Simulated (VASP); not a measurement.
The system is C.

```
C
1.0
     2.45600    0.00000    0.00000
    -1.22800    2.12696    0.00000
     0.00000    0.00000    6.69600
C
4
Direct
  0.00000 0.00000 0.75000
  0.00000 0.00000 0.25000
  0.33333 0.66667 0.75000
  0.66667 0.33333 0.25000
```

```yaml
Program: VASP 6.6.1
Task: relaxation of cell and atoms
Functional: PBE
Dispersion: D3(BJ)
Potentials_or_basis: VASP PAW PBE potentials, recommended
Cutoff: 350 eV
k_mesh: 15 × 15 × 6
Occupations: gaussian, width 0.02 eV
Spin: no spin polarisation
```

At the start: pressure -2.8 GPa; volume 8.74 Å³/atom.

Q: Where does the relaxation end?

A: After 8 steps the energy has fallen by 15.3 meV/atom and the volume is 8.14 Å³/atom (-6.9 %); space group P6_3/mmc (No. 194).

The path:
```tsv
step	energy change (eV)	largest force (eV/Å)	pressure (GPa)	volume (Å³)
1	0.0000	0.0000	-2.76	34.98
2	-0.0298	0.0000	-1.16	34.22
3	-0.0561	0.0000	1.55	33.00
4	-0.0587	0.0000	2.79	32.48
5	-0.0163	0.0000	-11.05	32.88
6	-0.0612	0.0000	0.03	32.56
7	-0.0612	0.0000	0.08	32.55
8	-0.0612	0.0000	0.03	32.57
```

Final structure:
```cif
data_structure
_symmetry_space_group_name_H-M 'P 1'
_symmetry_Int_Tables_number 1
_cell_length_a 2.4571
_cell_length_b 2.4571
_cell_length_c 6.2295
_cell_angle_alpha 90.000
_cell_angle_beta 90.000
_cell_angle_gamma 120.000
_cell_volume 32.57
loop_
_atom_site_label
_atom_site_type_symbol
_atom_site_fract_x
_atom_site_fract_y
_atom_site_fract_z
_atom_site_occupancy
C1 C 0.00000 0.00000 0.75000 1
C2 C 0.00000 0.00000 0.25000 1
C3 C 0.33333 0.66667 0.75000 1
C4 C 0.66667 0.33333 0.25000 1
```

Run time: the PBE+D3(BJ) cell relaxation behind this (4 atoms in its input) needed 13 s on 4 MPI ranks of Intel Xeon 6975P-C (Granite Rapids). Command: `mpirun -np 4 vasp_std > vasp.out`. The host was shared with other jobs.

Refining the calculation:

There is a fault in the input of the VASP run above. ENCUT = 350 eV lies below the default cutoff (ENMAX) of the C potential. An incomplete basis shows most in the stress, where it acts as a false pressure (Pulay stress), and so also in a relaxed cell. The usual choice for stresses is about 1.3 times the largest ENMAX.

The run was repeated with this line in the INCAR, all else as before:

```
ENCUT = 520
```

|  | first run | second run |
| --- | --- | --- |
| relaxed volume per atom (Å³) | 8.14 | 8.85 |
| relaxed length of the first cell vector (Å) | 2.457 | 2.466 |
| relaxed length of the third cell vector (Å) | 6.229 | 6.722 |

With the change the relaxed volume per atom grows by 0.71 Å³ (8.7 %). As far as this setting goes, the second run's values are the better ones. The other settings and the input cell are as before, and weren't tested.

Both runs used VASP 6.6.1, the later one in a build with local bug fixes that don't change this comparison. The second took 82 s on one core of an Intel Xeon 6975P-C, on a shared host.
